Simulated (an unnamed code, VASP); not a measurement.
# Al35Ga12N48 (V_Al hop (3.1 A)) in two plane-wave programs

Aim: how closely do two programs agree when they are given the same cell, functional and k mesh? The cell is taken from a series of runs on this material, whose earlier steps may have relaxed, scaled, displaced or heated it; both programs get it as it stands.

Program: the unnamed code. Level of theory: plane waves, with VASP 6.6.1 beside it; HSE06. Results are calculated unless marked as measured.

### Step 1. The structure

The cell holds 95 atoms: 35 Al, 12 Ga and 48 N. Its edges and angles: a = 10.087 Å, b = 9.390 Å, c = 10.836 Å, α = 90.0°, β = 90.0°, γ = 90.0°. It derives from Al3GaN4 (Al3GaN4 (Pm)). Nearest the centre at fractional (0.625, 0.583, 0.625): N85 at 1.29 Å, Al28 at 1.51 Å, N95 at 2.24 Å, N93 at 2.48 Å, N92 at 2.50 Å, Al26 at 2.66 Å, Ga47 at 2.66 Å, Al30 at 2.66 Å. The cell carries charge −3.

### Step 2. VASP: single point, HSE06

With cell and atoms fixed, the geometry can't cause a difference; cores, projectors, grids and the points listed under the comparison can.

Lines of VASP's logs that name or quote its potential files are left out.

The run reads the wave functions of an earlier VASP run, which isn't shown here.

INCAR

```
SYSTEM = Al35Ga12N48
PREC = Accurate
ENCUT = 520
EDIFF = 1E-06
NELM = 100
ISMEAR = 0
SIGMA = 0.01
LREAL = Auto
ALGO = Normal
LHFCALC = .TRUE.
AEXX = 0.25
GGA = PE
HFSCREEN = 0.208
LASPH = .TRUE.
NELECT = 504
NBANDS = 318
PRECFOCK = Fast
LORBIT = 11
LWAVE = .FALSE.
LCHARG = .FALSE.
ISIF = 2
ISYM = 0
```

POSCAR

```
Al35Ga12N48
1.0
   10.0869230277      0.0000000000      0.0002529055
    0.0000000000      9.3901587298      0.0000000000
   -0.0064480299      0.0000000000     10.8360210313
Al Ga N
35 12 48
Direct
    0.2495205070      0.1666209250      0.0831232711
    0.9998658763      0.1672411697      0.4178947471
[... 5 atom lines left out ...]
    0.9985965521      0.5000830954      0.4195829289
[... 1 atom line left out ...]
    0.2607867734      0.5000532026      0.5836463802
[... 1 atom line left out ...]
    0.9981800997      0.3354325405      0.6648663187
[... 1 atom line left out ...]
    0.9998571802      0.8329353197      0.4179174272
[... 1 atom line left out ...]
    0.2501717302      0.8336699985      0.5839364846
[... 1 atom line left out ...]
    0.9981569285      0.6647404416      0.6648910760
[... 1 atom line left out ...]
    0.5018053693      0.1678617794      0.4179441156
[... 1 atom line left out ...]
    0.7516598306      0.1715345562      0.5848240893
[... 1 atom line left out ...]
    0.5024586250      0.0001153117      0.6646531991
[... 1 atom line left out ...]
    0.5028662260      0.5001203736      0.4197344296
[... 1 atom line left out ...]
    0.5032141735      0.6641154888      0.6645428115
    0.5022520887      0.5001313764      0.9163467731
    0.5032402499      0.3361264272      0.6645390010
[... 1 atom line left out ...]
    0.5017873126      0.8323395399      0.4179548136
[... 1 atom line left out ...]
    0.7516542522      0.8285412896      0.5848305766
    0.5015762629      0.8333938686      0.9164578251
[... 5 atom lines left out ...]
    0.2499286142      0.6670539394      0.8331866809
[... 1 atom line left out ...]
    0.7517862620      0.0000835529      0.8298485537
    0.7510262148      0.3371300494      0.3359494297
    0.7520968884      0.3347007063      0.8281715081
    0.7510404985      0.6629378657      0.3359216779
    0.7520764684      0.6654732912      0.8282325325
[... 10 atom lines left out ...]
    0.3119082316      0.5000730903      0.4150520491
[... 2 atom lines left out ...]
    0.0688060260      0.5000821857      0.5834682375
    0.3140186284      0.5001092155      0.9206516329
    0.3110190509      0.3289819543      0.6655533469
[... 2 atom lines left out ...]
    0.3136980478      0.8336640296      0.4198223866
[... 1 atom line left out ...]
    0.0577635206      0.6661271012      0.8350253270
[... 2 atom lines left out ...]
    0.3109898300      0.6711387030      0.6655665022
[... 2 atom lines left out ...]
    0.8124848411      0.1663805024      0.4191484214
[... 1 atom line left out ...]
    0.5559367258      0.0001205424      0.8326231911
    0.5611138779      0.1663799567      0.5830094209
[... 1 atom line left out ...]
    0.8092479334      0.0000898245      0.6596370999
    0.5553545135      0.3327317139      0.3319106183
[... 1 atom line left out ...]
    0.8205053538      0.5000901632      0.4032234614
[... 1 atom line left out ...]
    0.5558575756      0.3329639912      0.8341460057
    0.5336452218      0.5001367024      0.5832858624
    0.8125779984      0.5001428413      0.9213608780
    0.8200421149      0.3166224749      0.6716703847
    0.5553492695      0.6674833597      0.3318963187
[... 1 atom line left out ...]
    0.8124755061      0.8337782552      0.4192022933
[... 1 atom line left out ...]
    0.5558270306      0.6672992412      0.8341537118
    0.5611150623      0.8338217046      0.5830308566
    0.8112934331      0.8356238233      0.9220015532
    0.8199844974      0.6834364242      0.6717024648
```

KPOINTS

```
Automatic mesh
0
Gamma
1 1 1
0.25 0.25 0.25
```

PAW data sets: Al, Ga_d and N (PBE family, release 64).

Started as:

```console
$ export OMP_NUM_THREADS=3
$ mpirun -np 1 vasp_std
```

Numbers of over 12 decimals in the logs are rounded to 6 here.

The program printed:

```text
[banner, memory and clock lines left out]
running    1 mpi-ranks, on    1 nodes
[...]
Offloading initialized ...    1 GPUs detected
[...]
LDA part: xc-table for (Slater+PW92), standard interpolation
|                                                                             |
|           W    W    AA    RRRRR   N    N  II  N    N   GGGG   !!!           |
|           W    W   A  A   R    R  NN   N  II  NN   N  G    G  !!!           |
|           W    W  A    A  R    R  N N  N  II  N N  N  G       !!!           |
|           W WW W  AAAAAA  RRRRR   N  N N  II  N  N N  G  GGG   !            |
|           WW  WW  A    A  R   R   N   NN  II  N   NN  G    G                |
|           W    W  A    A  R    R  N    N  II  N    N   GGGG   !!!           |
|                                                                             |
|     Your generating k-point grid is not commensurate with the symmetry      |
|     of the lattice. This can cause slow convergence with respect to         |
|     k-points for HF-type calculations.                                      |
[...]
|      ) and/or shift your grid to Gamma (G) (e.g. required for               |
|        hexagonal, fcc, and fcc-orthorhombic lattices).                      |
|      ) and/or set KBLOWUP = .FALSE.                                         |
|                                                                             |

 found WAVECAR, reading the header
 POSCAR, INCAR and KPOINTS ok, starting setup
[...]
reading WAVECAR
 the WAVECAR file was read successfully
 initial charge from wavefunction
 entering main loop
       N       E                     dE             d eps       ncg     rms          rms(c)
DAV:   1    -0.770915387797E+03   -0.77092E+03   -0.22619E+01  2160   0.306E+01    0.385E+01
DAV:   2    -0.771223410925E+03   -0.30802E+00   -0.34240E+00  1864   0.892E+00    0.325E+01
DAV:   3    -0.771250984964E+03   -0.27574E-01   -0.64556E-01  2152   0.230E+00    0.254E+01
DAV:   4    -0.771242861323E+03    0.81236E-02   -0.66388E-02  1576   0.602E-01    0.160E+01
[...]
DAV:  11    -0.771235375889E+03    0.51471E-05   -0.56772E-06  1328   0.917E-03    0.382E-01
DAV:  12    -0.771235374776E+03    0.11128E-05   -0.32404E-06  1136   0.767E-03    0.220E-01
DAV:  13    -0.771235374871E+03   -0.95128E-07   -0.19465E-06   864   0.563E-03
   1 F= -.77123537E+03 E0= -.77123537E+03  d E =-.934597E-12
```

From OUTCAR (step 2):

```text
  FREE ENERGIE OF THE ION-ELECTRON SYSTEM (eV)
  ---------------------------------------------------
  free  energy   TOTEN  =      -771.2353748708 eV

  energy  without entropy=     -771.2353748708  energy(sigma->0) =     -771.23537487
```

The run ends at a pressure of 4.03 GPa, with forces up to 0.18 eV/Å.

### Correction: the electronic cycle stopped too early and VASP summed other k points than those typed

The electronic cycle of VASP's single point in step 2 ended like this:

```text
DAV:  11    -0.771235375889E+03    0.51471E-05   -0.56772E-06  1328   0.917E-03    0.382E-01
DAV:  12    -0.771235374776E+03    0.11128E-05   -0.32404E-06  1136   0.767E-03    0.220E-01
DAV:  13    -0.771235374871E+03   -0.95128E-07   -0.19465E-06   864   0.563E-03
```

It met EDIFF = 1e-06 eV while the density's residual, rms(c) in the last column, was still 0.022. EDIFF only tests the change in energy from one step to the next, and that can pause while the density is still moving.

The log of the same run has this warning:

```text
 -----------------------------------------------------------------------------
|                                                                             |
|           W    W    AA    RRRRR   N    N  II  N    N   GGGG   !!!           |
|           W    W   A  A   R    R  NN   N  II  NN   N  G    G  !!!           |
|           W    W  A    A  R    R  N N  N  II  N N  N  G       !!!           |
|           W WW W  AAAAAA  RRRRR   N  N N  II  N  N N  G  GGG   !            |
|           WW  WW  A    A  R   R   N   NN  II  N   NN  G    G                |
|           W    W  A    A  R    R  N    N  II  N    N   GGGG   !!!           |
|                                                                             |
|     Your generating k-point grid is not commensurate with the symmetry      |
|     of the lattice. This can cause slow convergence with respect to         |
|     k-points for HF-type calculations.                                      |
|     Suggested SOLUTIONS:                                                    |
|      ) If not already the case, use automatic k-point generation,           |
|      ) and/or shift your grid to Gamma (G) (e.g. required for               |
|        hexagonal, fcc, and fcc-orthorhombic lattices).                      |
|      ) and/or set KBLOWUP = .FALSE.                                         |
|                                                                             |
 -----------------------------------------------------------------------------
```

KPOINTS asks for a 1×1×1 mesh shifted by a quarter step, which is 1 point. The lattice's rotations don't map that mesh onto itself, and even with ISYM = 0 VASP adds its images, so it ran on 2 points. The two programs therefore didn't have the same mesh.

The rerun has a tighter EDIFF and sets ISYM = -1, which keeps the points as typed. It starts from fresh semilocal orbitals, as the first run did. Changes to INCAR:

```diff
-EDIFF = 1E-06
+EDIFF = 1E-09
-NELM = 100
+NELM = 300
-ISYM = 0
+ISYM = -1
```

VASP rounds the bands to 320 for these ranks. Started by `mpirun -np 32 vasp_std`, it ends with:

```text
DAV:  26    -0.771650728293E+03   -0.23269E-08   -0.21971E-10   416   0.868E-05    0.336E-05
DAV:  27    -0.771650728294E+03   -0.10039E-08   -0.24641E-10   416   0.784E-05    0.316E-05
DAV:  28    -0.771650728295E+03   -0.47135E-09    0.15486E-10   416   0.754E-05
   1 F= -.77165073E+03 E0= -.77165073E+03  d E =-.195082E-33
```

The runs side by side:

| run | EDIFF (eV) | last rms(c) | k points | energy (eV) | pressure (GPa) | largest force (eV/Å) |
| --- | --- | --- | --- | --- | --- | --- |
| first run | 1e-06 | 2.2e-02 | 2 | -771.2354 | 4.03 | 0.184 |
| test | 1e-08 | 4.2e-05 | 1 | -771.6507 | 3.91 | 0.180 |
| rerun | 1e-09 | 3.2e-06 | 1 | -771.6507 | 3.91 | 0.180 |

The last step of the series changes these results by at most 0.0001 eV, 0.01 GPa and 0.001 eV/Å, which is about how well the rerun is converged in these settings. The warning on the mesh is gone from the rerun's log. The first run was on 1 × NVIDIA H100 80GB HBM3 (shared with other runs) with 1 MPI rank × 3 threads of AMD EPYC 7R13 (Zen 3), shared host. The new runs used another build of VASP 6.6.1, on 32 MPI ranks of AMD EPYC (Zen 3) in a virtual machine, shared host.

The energy goes from -771.2354 to -771.6507 eV. Single force components change by up to 0.009 eV/Å. The rerun's values are the ones to compare with the unnamed code's, although the first run had more k points.

[end of part 1 of 2]

[Lines on the potential files, build, host, timing and source positions are cut from VASP's logs without a mark.]

[Logs are printed without paths, hosts, clocks, repeated set-up lines and the standing remarks that a program may print on its own settings, such as how far it seeks lower states.]

[Hosts, paths, dates, database ids (printed as entryN), source tags and the programs' standing remarks are cut or masked in the printed files.]

[VASP runs that did not converge can be left out without a line of their own.]
